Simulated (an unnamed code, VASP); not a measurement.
# PtSe2 in two plane-wave programs, part 2 of 2

Aim: how closely do two programs agree when they are given the same cell, functional and k mesh? The cell is taken from a series of runs on this material, whose earlier steps may have relaxed, scaled, displaced or heated it; both programs get it as it stands.

VASP 6.6.1 and the unnamed code.

So far: Set-up; VASP: zone-centre phonons, PBE, pair 1.

## Step 3: unnamed code: zone-centre phonons, PBE, pair 1

Level of this step: the unnamed code beside VASP: Kohn-Sham DFT, plane waves, PBE (unnamed code).

The unnamed code runs on its PAW soft_1 files.

The same cell, functional and mesh now go to the unnamed code, which takes its cutoff from its data sets.

The input, input.yaml:

```yaml
crystal:
  lattice:
    - [3.9355632512, 0.0, 0.0]
    - [-1.9677816256, 3.2459978606, 0.0]
    - [0.0, 0.0, 29.9272]
  atoms:
    - { symbol: Pt, position: [0.0, 0.0, 0.3341441899] }
    - { symbol: Se, position: [0.3376791971, 0.6753583942, 0.3761997475] }
    - { symbol: Se, position: [0.6623208029, 0.3246416058, 0.2920886323] }
  periodic: [true, true, false]
kpoints:
  mp_grid: { grid: [9, 9, 1] }
hamiltonian:
  xc: pbe
  pseudopotentials: { kind: paw, paw: { folder: soft_1 } }
scf:
  occupations: { method: fixed }
output:
  eigenvalues: true
phonons:
  method: dfpt
```

The run is started by

```bash
> dft run input.yaml --threads 4 --pin off --max-ram 16384MiB --backend cpu --events-out ev --progress --plain --runs-dir out
```

Numbers of over 12 decimals in the logs are rounded to 6 here.

The program printed:

```text
Warning: crystal.symmetry: narrowed to the stabiliser of the run's FFT grids — unitary ops 4 → 2. A phonons.method: dfpt run fills in the rows of the dynamical matrix that it does not solve by its symmetry operations, which is exact only for operations that map its FFT grids onto themselves: filled in by any other, the frequencies could depend on the order in which like atoms are typed, or, by more than the grids' own error, on where the crystal sits among the grids' points. Excluded: 2 operations. The run can therefore solve more perturbations, solve them on more k-points, or both, and cost more. [rest of the remark cut]
Engine: dft, aarch64-unknown-linux-gnu
Pseudopotentials: kind: paw
Pseudopotential: Pt, paw, valence charge 18, recommended cutoff 420 eV (normal), soft_1/Pt.paw
Pseudopotential: Se, paw, valence charge 16, recommended cutoff 420 eV (normal), soft_1/Se.paw
Functional definition: PBE
  parameter kappa = 0.804
  parameter beta = 0.066725
  exchange = pbe_x(kappa = kappa, mu = beta*pi^2/3)
  correlation = pbe_c(beta = beta)
Crystal: 3 atoms, lattice volume = 382.315 Å³
Basis set: ecut = 420 eV, 7537 PW (Γ), exchange–correlation on 54×54×432 points (8 copies of the dense FFT grid, shifted against one another)
Bands: 30, of which v1, the nominal top of the filled ones, is band 25 counted from 1 (24 counted from 0)
Symmetry: 4 space group operations
k-points: 25 of 81 (irreducible under 2 space group operations, time reversal used)
Non-local potential: Pt, projectors of the file, l = 0: 3, l = 1: 2, l = 2: 2, l = 3: 1
Non-local potential: Se, projectors of the file, l = 0: 2, l = 1: 2, l = 2: 3, l = 3: 1
PAW form: soft (Blöchl's): semilocal exchange-correlation on the pseudo side does not see the compensation charge
PAW one-centre angular grid: Pt, 590 points (default); XC on 64 Gauss nodes
PAW one-centre angular grid: Se, 590 points (default); XC on 64 Gauss nodes
Initial density: superposition of atomic densities (neutral atoms: chi_scale 0, normalization atom)
Initial wavefunctions: pseudopotential atomic-orbital guess
Functional: x = pbe(κ = 0.804, μ = 0.219515), c = pbe(β = 0.066725)
SCF iter   1: F=—  HF=-23464.824373 eV  |F-HF|=—  |Δ(HF+E_count)|=         —  Δρ=3.29e-2  dr2=4.70e0  ethr=3.10e-3  ⟨swp⟩=6.0  Hψ=3054  notcnv=0  defer=72
preconditioner: auto → Resta (q_TF=auto, 1.944 Å⁻¹)  ε∞=2.0  [insulator: Δε(μ)=1.467 eV  Ē_g=9.086 eV  n_scr=40 (ndim 8)  ℏωp=8.9 eV  f_vac=0.791  ε∞_Penn≈2.0  vacuum switching on, ρ_ref=6.0e-3 e/Å³]
SCF iter   2: F=—  HF=-23464.745310 eV  |F-HF|=—  |Δ(HF+E_count)|=   7.91e-2  Δρ=2.24e-2  dr2=3.88e0  ethr=3.10e-3  ⟨swp⟩=4.2  Hψ=2021  notcnv=0  defer=75
SCF iter   3: F=—  HF=-23464.020302 eV  |F-HF|=—  |Δ(HF+E_count)|=   7.25e-1  Δρ=7.79e-3  dr2=9.46e-2  ethr=3.10e-3  ⟨swp⟩=3.1  Hψ=1557  notcnv=0  defer=75
SCF iter   4: F=—  HF=-23464.005340 eV  |F-HF|=—  |Δ(HF+E_count)|=   1.50e-2  Δρ=8.53e-4  dr2=3.44e-3  ethr=1.89e-4  ⟨swp⟩=3.0  Hψ=1468  notcnv=0  defer=75
SCF iter   5: F=—  HF=-23464.004645 eV  |F-HF|=—  |Δ(HF+E_count)|=   6.95e-4  Δρ=2.48e-4  dr2=1.70e-4  ethr=6.88e-6  ⟨swp⟩=3.6  Hψ=1556  notcnv=0  defer=75
SCF iter   6: F=—  HF=-23464.004715 eV  |F-HF|=—  |Δ(HF+E_count)|=   7.02e-5  Δρ=5.83e-5  dr2=2.06e-5  ethr=3.40e-7  ⟨swp⟩=3.4  Hψ=1697  notcnv=0  defer=75
SCF iter   7: F=—  HF=-23464.004705 eV  |F-HF|=—  |Δ(HF+E_count)|=   9.97e-6  Δρ=1.90e-5  dr2=1.73e-6  ethr=4.11e-8  ⟨swp⟩=2.8  Hψ=1470  notcnv=0  defer=74
SCF iter   8: F=—  HF=-23464.004807 eV  |F-HF|=—  |Δ(HF+E_count)|=   1.01e-4  Δρ=4.23e-6  dr2=4.95e-8  ethr=3.45e-9  ⟨swp⟩=3.0  Hψ=1314  notcnv=0  defer=75
SCF iter   9: F=—  HF=-23464.004807 eV  |F-HF|=—  |Δ(HF+E_count)|=   7.14e-8  Δρ=9.86e-7  dr2=6.10e-9  ethr=9.90e-11  ⟨swp⟩=3.3  Hψ=1670  notcnv=0  defer=75
SCF iter  10: F=—  HF=-23464.004807 eV  |F-HF|=—  |Δ(HF+E_count)|=  2.18e-10  Δρ=1.78e-7  dr2=2.80e-10  ethr=1.22e-11  ⟨swp⟩=3.1  Hψ=1206  notcnv=0  defer=75
SCF iter  11: F=-23464.004807 eV  HF=-23464.004807 eV  |F-HF|=2.62e-10  |Δ(HF+E_count)|=  4.62e-10  Δρ=4.13e-8  dr2=6.40e-12  ethr=1.00e-12  ⟨swp⟩=27.2  Hψ=7247  notcnv=0
SCF 1 converged in 11 iterations: F = -23464.004807 eV  dr2 = 6.40e-12
  greatest PAW one-centre occupation: 1.000 electrons in one spin orbital (limit 2), on the Pt atom at site 0 (counted from 0), in its partial waves of l = 0
DFPT response loops at Γ: preconditioner auto → none (the input reference at scf.mixing.eps_inf says where Resta's filter doesn't serve); β = 0.50; Broyden in place of MSR1
SCF converged after 11 iterations
Free energy (F): -23464.004807 eV
Harris-Foulkes:  -23464.004807 eV  (|F-HF|=2.62e-10)
Internal energy: -23464.004807 eV  (E = F + TS)
E sigma→0 (E₀):  -23464.004807 eV
Fermi energy:    -5.611624 eV
--- Per-component energies (eV) ---
  E_band       = -1846.996021
  E_kinetic    = 813.907084
  E_local      = -117039.142519  (includes V_loc(G=0)·N_el)
  E_nonlocal   = -504.355606
  E_hartree    = 58013.921783
  E_xc         = -400.969202
  E_vxc        = -450.010892  (∫ρ·V_xc dr)
  E_paw        = -13744.534455  (= ΣΔE_a)
  E_vpaw       = -695.237997  (= ΣTr[D̂ρ^β])
  E_aug_tail   = 0.000346  (compensation charges beyond the density's cutoff)
  E_ewald      = 49397.167762
  E_smearing   = -0.000000  (= −TS)
  E_closure    = 0.000000  (closes the sum)
  Σ components = -23464.004807   (vs F -23464.004807, Δ=0.00e0)
--- Band table (eV; the first three rows and the last of 25) ---
  k-point 0: bands = [... 21 lower, -6.8212, -6.2281, -6.0520, -5.7284, -2.9716, -2.9572, -1.3522 (-1.3522°), -0.5048, ... 1 higher]
  k-point 1: bands = [... 21 lower, -7.2488, -6.0568, -5.9999, -5.7695, -3.6482, -3.1375, -0.8840 (-0.8841°), -0.2587, ... 1 higher]
  k-point 2: bands = [... 21 lower, -7.7216, -6.2822, -6.1755, -5.6116, -4.4404, -3.3382, -0.2772 (-0.2772°), -0.0264, ... 1 higher]
  k-point 24: bands = [... 21 lower, -8.0752, -7.1068, -7.0172, -6.0398, -4.0776, -3.8953, 0.3927 (0.3927°), 0.8582, ... 1 higher]
  ° read free of the cell's end (the report's vacuum.weakly_bound_levels)
--- Phonons (Γ-DFPT): 9 representative perturbations + reference, on 25 of 81 k-points (Σ response iterations 39) ---
  ASR residual: 1.369e-4 → 0.000e0 eV/Å²; symmetrization residual: 2.091e-5 eV/Å²
  The last average, over the group as it would stand without the narrowing to the FFT grids, took up to 1.244e-5 eV/Å² of the zone centre's force constants
  ASR residual per site (eV/Å²): 1.37e-4 2.62e-5 3.08e-5
  Γ frequencies (cm⁻¹): 0.00 0.00 0.00 160.61 170.60 190.43 192.72 203.48 218.84
  non-analytic LO–TO correction: not included (Born effective charges unavailable; polar crystals: no LO–TO splitting at Γ)
```

Elapsed: 78 s, on 4 threads of Arm Neoverse V2, shared host; peak memory 1.4 GiB.

Reading the cycles: dr2 is the Hartree energy of the density residual (eV), the measure of convergence; HF is the Harris–Foulkes estimate of the energy, which meets the free energy F at convergence.

## Step 4: Differences

Known differences besides the potentials themselves: fixed occupations in the unnamed code, narrow Gaussian smearing in VASP; the unnamed code cuts the interaction across the vacuum, VASP repeats the sheet with a dipole correction (LDIPOL); the data sets hold 50 valence electrons in the unnamed code (on its PAW soft_1 files) and 22 in VASP; the cutoff is 420 eV in the unnamed code and 500 eV in VASP. Total energies have different zeros and are not compared.

Both answers:

| quantity | unnamed code | VASP | difference |
| --- | --- | --- | --- |
| optical mode 1 (cm⁻¹) | 160.6 | 160.6 | -0.02 % |
| optical mode 2 (cm⁻¹) | 170.6 | 170.6 | +0.00 % |
| optical mode 3 (cm⁻¹) | 190.4 | 191.0 | -0.31 % |
| optical mode 4 (cm⁻¹) | 192.7 | 193.1 | -0.18 % |
| optical mode 5 (cm⁻¹) | 203.5 | 203.9 | -0.19 % |
| optical mode 6 (cm⁻¹) | 218.8 | 220.0 | -0.51 % |

Modes are paired by rising frequency, not by their patterns, so a pair may set unlike modes beside each other; they are those without the splitting of longitudinal modes. Where the cell holds vacuum, a pressure given here is an average over it and none of the material.

## Step 5: VASP: zone-centre phonons, PBE, pair 2

Second derivatives magnify differences that forces hide, and they need a tight electronic threshold.

The input, INCAR:

```
SYSTEM = PtSe2
PREC = Accurate
ENCUT = 500
EDIFF = 1E-08
NELM = 120
ISMEAR = 0
SIGMA = 0.01
LREAL = .FALSE.
ALGO = Normal
GGA = PE
NBANDS = 17
LASPH = .TRUE.
LORBIT = 11
LWAVE = .FALSE.
LCHARG = .FALSE.
ISIF = 2
LDIPOL = .TRUE.
IDIPOL = 3
DIPOL = 0.5 0.5 0.334
LVHAR = .TRUE.
IBRION = 8
GGA_COMPAT = .FALSE.
EFERMI = MIDGAP
NELMDL = -8
KPAR = 2
```

The input, POSCAR:

```
PtSe2
1.0
    3.7481554773      0.0000000000      0.0000000000
   -1.8740777386      3.4082977536      0.0000000000
    0.0000000000      0.0000000000     29.9272000000
Pt Se
1 2
Direct
    0.0000000000      0.0000000000      0.3341441899
    0.3293036083      0.6586072165      0.3761965771
    0.6706963917      0.3413927835      0.2920918027
```

The input, KPOINTS:

```
Automatic mesh
0
Gamma
9 9 1
0 0 0
```

Potentials, in the order of the species: Pt and Se (PBE family, release 64).

The run is started by

```bash
> mpirun -np 2 vasp_std
```

The program printed:

```text
[... set-up lines as in an earlier step ...]
 entering main loop
       N       E                     dE             d eps       ncg     rms          rms(c)
DAV:   1     0.171781834158E+03    0.17178E+03   -0.65538E+03   850   0.871E+02
DAV:   2     0.532410148154E+01   -0.16646E+03   -0.15840E+03  1452   0.153E+02
DAV:   3    -0.147700726395E+02   -0.20094E+02   -0.19841E+02  1094   0.685E+01
DAV:   4    -0.150773393916E+02   -0.30727E+00   -0.30633E+00  1134   0.102E+01
[...]
DAV:  28    -0.142294406483E+02   -0.11318E-06   -0.64490E-10   769   0.961E-05    0.576E-05
DAV:  29    -0.142294406591E+02   -0.10778E-07    0.80231E-10   918   0.367E-05    0.275E-05
DAV:  30    -0.142294406668E+02   -0.76598E-08    0.83767E-10   746   0.280E-05
   1 F= -.14229441E+02 E0= -.14229441E+02  d E =0.000000E+00
 Linear response reoptimize wavefunctions to high precision
DAV:   1    -0.142294406696E+02   -0.28092E-08    0.87253E-10   884   0.121E-05
DAV:   2    -0.142294406696E+02    0.26375E-10    0.88562E-10   912   0.252E-06
 Linear response DOF=           6
 Linear response progress:
[...]
RMM:  12    -0.764006443142E-01   -0.16683E-07    0.17241E-09  1597   0.163E-05    0.351E-06
RMM:  13    -0.764006570881E-01   -0.12774E-07    0.14862E-08  1534   0.162E-05    0.151E-06
RMM:  14    -0.764006589867E-01   -0.18986E-08    0.89145E-09  1509   0.118E-05    0.117E-06
 first order change of Fermi-energy  -0.47408E+00
 force on displaced ion       2 direction 2 :  -0.000  -6.794   0.210
 Linear response progress:
  Degree of freedom:   6/  6
       N       E                     dE             d eps       ncg     rms          rms(c)
RMM:   1    -0.116233022478E+00   -0.11623E+00    0.24658E-02  2252   0.150E+00
RMM:   2    -0.108246344122E+00    0.79867E-02   -0.42137E-03  1492   0.381E-01    0.225E-01
RMM:   3    -0.106360747816E+00    0.18856E-02   -0.12460E-02  1545   0.399E-01    0.201E-01
RMM:   4    -0.104604800278E+00    0.17559E-02   -0.13782E-03  1478   0.155E-01    0.775E-02
[...]
RMM:  22    -0.104930815531E+00   -0.43464E-07    0.64599E-09  1471   0.103E-05    0.349E-07
RMM:  23    -0.104930864891E+00   -0.49361E-07   -0.51134E-09  1465   0.102E-05    0.214E-07
RMM:  24    -0.104930873985E+00   -0.90935E-08   -0.45482E-09  1409   0.962E-06    0.821E-08
 first order change of Fermi-energy  -0.41194E+00
 force on displaced ion       2 direction 3 :   0.000   0.224  -9.243
 Linear response finished
```

Hardware: 2 MPI ranks of Intel Xeon 6975P-C (Granite Rapids), shared host.

Parts of OUTCAR (step 5):

```text
  Total       -0.6888967     -2.7579253     -0.0177391     -0.0000000      0.0003015      0.0000000
  in kB       -2.8869780    -11.5577119     -0.0743398     -0.0000000      0.0012635      0.0000000
  external PRESSURE =      -4.8396766 kB  Pullay stress =       0.0000000 kB

 POSITION                                       TOTAL-FORCE (eV/Angst)
 -----------------------------------------------------------------------------------
      0.00000      0.00000     10.00000         0.000000      0.000000      0.000000
      0.00000      2.24473     11.25851         0.000000      0.000330     -0.001491
      1.87408      1.16357      8.74149        -0.000000     -0.000330      0.001491
 -----------------------------------------------------------------------------------
    total drift:                               -0.000000      0.000001     -0.000009

[... 1 part as in an earlier step ...]

[... 1 further part left out ...]
```

## Step 6: unnamed code: zone-centre phonons, PBE, pair 2

The same cell, functional and mesh now go to the unnamed code, which takes its cutoff from its data sets.

The cell is taken from a series of runs on this material, whose earlier steps may have relaxed, scaled, displaced or heated it; both programs get it as it stands.

input.yaml, the sections that differ from step 3:

```yaml
crystal:
  lattice:
    - [3.7481554773, 0.0, 0.0]
    - [-1.8740777386, 3.4082977536, 0.0]
    - [0.0, 0.0, 29.9272]
  atoms:
    - { symbol: Pt, position: [0.0, 0.0, 0.3341441899] }
    - { symbol: Se, position: [0.3293036083, 0.6586072165, 0.3761965771] }
    - { symbol: Se, position: [0.6706963917, 0.3413927835, 0.2920918027] }
  periodic: [true, true, false]
# kpoints, hamiltonian, scf, output, phonons: as in step 3
```

The run is started by

```bash
> dft run input.yaml --threads 4 --pin off --max-ram 16384MiB --backend cpu --events-out ev --progress --plain --runs-dir out
```

The program printed:

```text
[...]
Crystal: 3 atoms, lattice volume = 382.315 Å³
Basis set: ecut = 420 eV, 7525 PW (Γ), exchange–correlation on 54×54×432 points (8 copies of the dense FFT grid, shifted against one another)
Bands: 30, of which v1, the nominal top of the filled ones, is band 25 counted from 1 (24 counted from 0)
Symmetry: 4 space group operations
[...]
k-point 24: bands = [... 21 lower, -7.8183, -7.3606, -7.0135, -5.9220, -4.1971, -3.6214, -0.0983, 0.8789, ... 1 higher]
  ° read free of the cell's end (the report's vacuum.weakly_bound_levels)
[...]
ASR residual: 4.397e-4 → 0.000e0 eV/Å²; symmetrization residual: 3.219e-5 eV/Å²
[...]
ASR residual per site (eV/Å²): 4.40e-4 7.85e-5 8.57e-5
  Γ frequencies (cm⁻¹): 0.00 0.00 0.00 161.27 170.08 190.38 192.40 204.66 218.07
[...]
[key lines of the parts left out:]
SCF converged after 11 iterations
Free energy (F): -23464.004793 eV
Fermi energy:    -5.641259 eV
```

It took 76 s on 4 threads of Arm Neoverse V2, shared host; peak memory 1.4 GiB.

## Step 7: Differences

What differs besides the data sets and the points named for the pairs above, as far as they apply: the data sets hold 50 valence electrons in the unnamed code (on its PAW soft_1 files) and 22 in VASP. Total energies have different zeros and are not compared.

The two programs side by side:

| quantity | unnamed code | VASP | difference |
| --- | --- | --- | --- |
| optical mode 1 (cm⁻¹) | 161.3 | 161.4 | -0.08 % |
| optical mode 2 (cm⁻¹) | 170.1 | 170.2 | -0.09 % |
| optical mode 3 (cm⁻¹) | 190.4 | 191.0 | -0.33 % |
| optical mode 4 (cm⁻¹) | 192.4 | 192.9 | -0.24 % |
| optical mode 5 (cm⁻¹) | 204.7 | 205.0 | -0.19 % |
| optical mode 6 (cm⁻¹) | 218.1 | 219.2 | -0.54 % |

Modes are paired by rising frequency, not by their patterns, so a pair may set unlike modes beside each other; they are those without the splitting of longitudinal modes. Where the cell holds vacuum, a pressure given here is an average over it and none of the material.

## Step 8: Results

```
r.m.s. difference of the optical zone-centre modes, each program's sorted by frequency (zone-centre phonons, PBE, pair 1) : 0.56 cm⁻¹
difference in optical mode 6 (zone-centre phonons, PBE, pair 1)                                                           : -0.5 %
r.m.s. difference of the optical zone-centre modes, each program's sorted by frequency (zone-centre phonons, PBE, pair 2) : 0.60 cm⁻¹
difference in optical mode 6 (zone-centre phonons, PBE, pair 2)                                                           : -0.5 %
```

The r.m.s. difference of the optical zone-centre modes, each program's sorted by frequency is 0.56 cm⁻¹ (zone-centre phonons, PBE, pair 1). The data sets hold unlike numbers of valence electrons (50 in the unnamed code and 22 in VASP), so part of the differences may come from the potentials. Among the rows given in per cent, the largest difference of the zone-centre phonons, PBE, pair 1 pair is in optical mode 6, -0.5 %. Among the rows given in per cent, the largest difference of the zone-centre phonons, PBE, pair 2 pair is in optical mode 6, -0.5 %. Such differences can come from data sets, numerical settings and the points named under the comparisons, not from the functional's error against experiment.

## A check: the dipole correction in a response run

The input of VASP's phonon run in step 5 combines linear response (IBRION = 8) with the dipole correction (LDIPOL). VASP doesn't warn of that, but in this version the combination can spoil the modes that move atoms along the normal.

The rerun leaves the dipole correction out. Changes to INCAR:

```diff
-LDIPOL = .TRUE.
-IDIPOL = 3
-DIPOL = 0.5 0.5 0.334
-LVHAR = .TRUE.
-KPAR = 2
+KPAR = 4
```

KPAR shares the k points among the ranks. Before and after:

| run | LDIPOL |
| --- | --- |
| first run | on |
| rerun | off |
| finite displacements | on |

The modes in cm⁻¹, with imaginary ones negative and each column sorted, so that a row need not be the same vibration throughout:

| no. | first run | rerun | finite displacements | unnamed code, unchanged |
| --- | --- | --- | --- | --- |
| 1 | -3.6 | -0.1 | 0.0 | 0.0 |
| 2 | -0.1 | 0.0 | 0.0 | 0.0 |
| 3 | 0.0 | 0.0 | 0.0 | 0.0 |
| 4 | 161.4 | 161.4 | 161.4 | 161.3 |
| 5 | 170.2 | 170.2 | 170.2 | 170.1 |
| 6 | 191.0 | 190.8 | 190.7 | 190.4 |
| 7 | 192.9 | 192.9 | 192.8 | 192.4 |
| 8 | 205.0 | 205.0 | 205.0 | 204.7 |
| 9 | 219.2 | 218.5 | 218.5 | 218.1 |

Finite displacements (IBRION = 6) are an independent check, and do work with the dipole correction. Row by row, the rerun and that check differ by at most 0.1 cm⁻¹. The first run was on 2 MPI ranks of Intel Xeon 6975P-C (Granite Rapids), shared host. The new runs used another build of VASP 6.6.1, on 4 MPI ranks of AMD EPYC (Zen 3) in a virtual machine, shared host.

Other runs of this study shared this setting, and were rerun too (modes are numbered from the lowest):

| run | quantity | first | rerun |
| --- | --- | --- | --- |
| PBE phonon run, first cell vector 3.936 Å | mode 1 (cm⁻¹) | -3.6 | -0.1 |
|  | mode 9 (cm⁻¹) | 220.0 | 219.3 |

Row by row, the first run and the rerun differ by at most 3.6 cm⁻¹. Row by row, the rerun and the unnamed code differ by at most 0.5 cm⁻¹. The other numbers above are still those of the first settings.

[Lines on the potential files, build, host, timing and source positions are cut from VASP's logs without a mark.]

[Logs are printed without paths, hosts, clocks, repeated set-up lines and the standing remarks that a program may print on its own settings, such as how far it seeks lower states.]

[Hosts, paths, dates, database ids (printed as entryN), source tags and the programs' standing remarks are cut or masked in the printed files.]

[VASP runs that did not converge can be left out without a line of their own.]
